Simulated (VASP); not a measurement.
Input of a VASP 6.6.1 run:

POSCAR

```
GaBAs2
1.0
    3.6615741049      0.0000000000      0.0000000000
    0.0000000000      3.6615741049      0.0000000000
    0.0000000000      0.0000000000      5.3547502669
B As Ga
1 2 1
Direct
    0.0000000000      0.0000000000      0.0000000000
    0.0000000000      0.5000000000      0.2139711065
    0.5000000000      0.0000000000      0.7860288935
    0.5000000000      0.5000000000      0.5000000000
```

Contents of INCAR.step1:

```
SYSTEM = GaBAs2
PREC = Accurate
ENCUT = 500
EDIFF = 1E-8
ISMEAR = 0
SIGMA = 0.01
LREAL = .FALSE.
LASPH = .TRUE.
NELM = 60
ALGO = Normal
LWAVE = .TRUE.
LCHARG = .FALSE.
GGA = PE
```

INCAR.step2

```
SYSTEM = GaBAs2
PREC = Accurate
ENCUT = 500
EDIFF = 1E-8
ISMEAR = 0
SIGMA = 0.01
LREAL = .FALSE.
LASPH = .TRUE.
NELM = 1
ALGO = Exact
LWAVE = .TRUE.
LCHARG = .FALSE.
GGA = PE
NBANDS = 129
LOPTICS = .TRUE.
ISTART = 1
```

INCAR.step3

```
SYSTEM = GaBAs2
PREC = Accurate
ENCUT = 500
EDIFF = 1E-8
ISMEAR = 0
SIGMA = 0.01
LREAL = .FALSE.
LASPH = .TRUE.
ALGO = EVGW0
LWAVE = .FALSE.
LCHARG = .FALSE.
GGA = PE
NELMGW = 1
NBANDS = 129
ENCUTGW = 80.0
NOMEGA = 48
PRECFOCK = Fast
ISTART = 1
NBANDSGW = 21
```

Contents of KPOINTS:

```
regular mesh
0
G
  4 4 2
  0 0 0
```

Potentials or basis: VASP PAW PBE potentials, release 64 (B_GW, As_GW, Ga_d_GW).

The run is started by

```bash
$ cat potpaw_PBE.64/B_GW/POTCAR potpaw_PBE.64/As_GW/POTCAR potpaw_PBE.64/Ga_d_GW/POTCAR > POTCAR
$ cp INCAR.step1 INCAR
$ mpirun -np 1 vasp_std > vasp.out
$ cp INCAR.step2 INCAR
$ mpirun -np 1 vasp_std > vasp.out
$ cp INCAR.step3 INCAR
$ mpirun -np 1 vasp_std > vasp.out
```

(1) Estimate the quasiparticle gap.

(2) What does it give for the least direct quasiparticle gap?

(3) What does it give for the least direct gap of the starting levels on the mesh?

Results:

(1) 0.92 eV.

(2) 1.11 eV.

(3) 0.68 eV.

Caveat: the k points lie up to 0.59 Å⁻¹ apart; screening cutoff and mesh are small and nothing is extrapolated, so the quasiparticle values aren't converged.

The VASP run behind this (4 atoms in its input) took 12 min (wall time) on one MPI rank of AMD EPYC 7R43 (Zen 3). The host was shared with other jobs.

Follow-up:

The output of the VASP run above holds a warning:

```
Automatic setting of frequency mesh for GW failed. Frequency mesh
properly not suitable for determining QP energies. Consider
increasing number of kpoints.
```

The frequency grid, with NOMEGA = 48 and OMEGAMAX left to VASP, is too coarse for a Kohn–Sham gap of 0.50 eV. The warning speaks of k-points, but it appears when OMEGAMAX/NOMEGA is more than about half the Kohn–Sham gap, and a denser frequency grid ends it on the same k mesh.

The run was repeated with these lines in the INCAR, and nothing else changed:

```
NOMEGA = 144
OMEGAMAX = 30
```

The warning no longer appears. A third run, with NOMEGA = 240, tests whether that is enough.

|  | first run | second run | third run |
| --- | --- | --- | --- |
| quasiparticle gap (eV) | 0.92 | 0.94 | 0.92 |
| least direct quasiparticle gap (eV) | 1.11 | 1.11 | 1.09 |

Here the coarse grid did little harm: the three values of the gap lie within 0.02 eV, and those of the direct gap within 0.02 eV. That could only be known by checking. The k mesh, the bands and the response cutoff are unchanged, so this says nothing about their convergence.

All runs used VASP 6.6.1, the later ones in a build with local bug fixes that don't change this comparison. The second took 5.3 min on one core of an Intel Xeon 6975P-C, on a shared host.
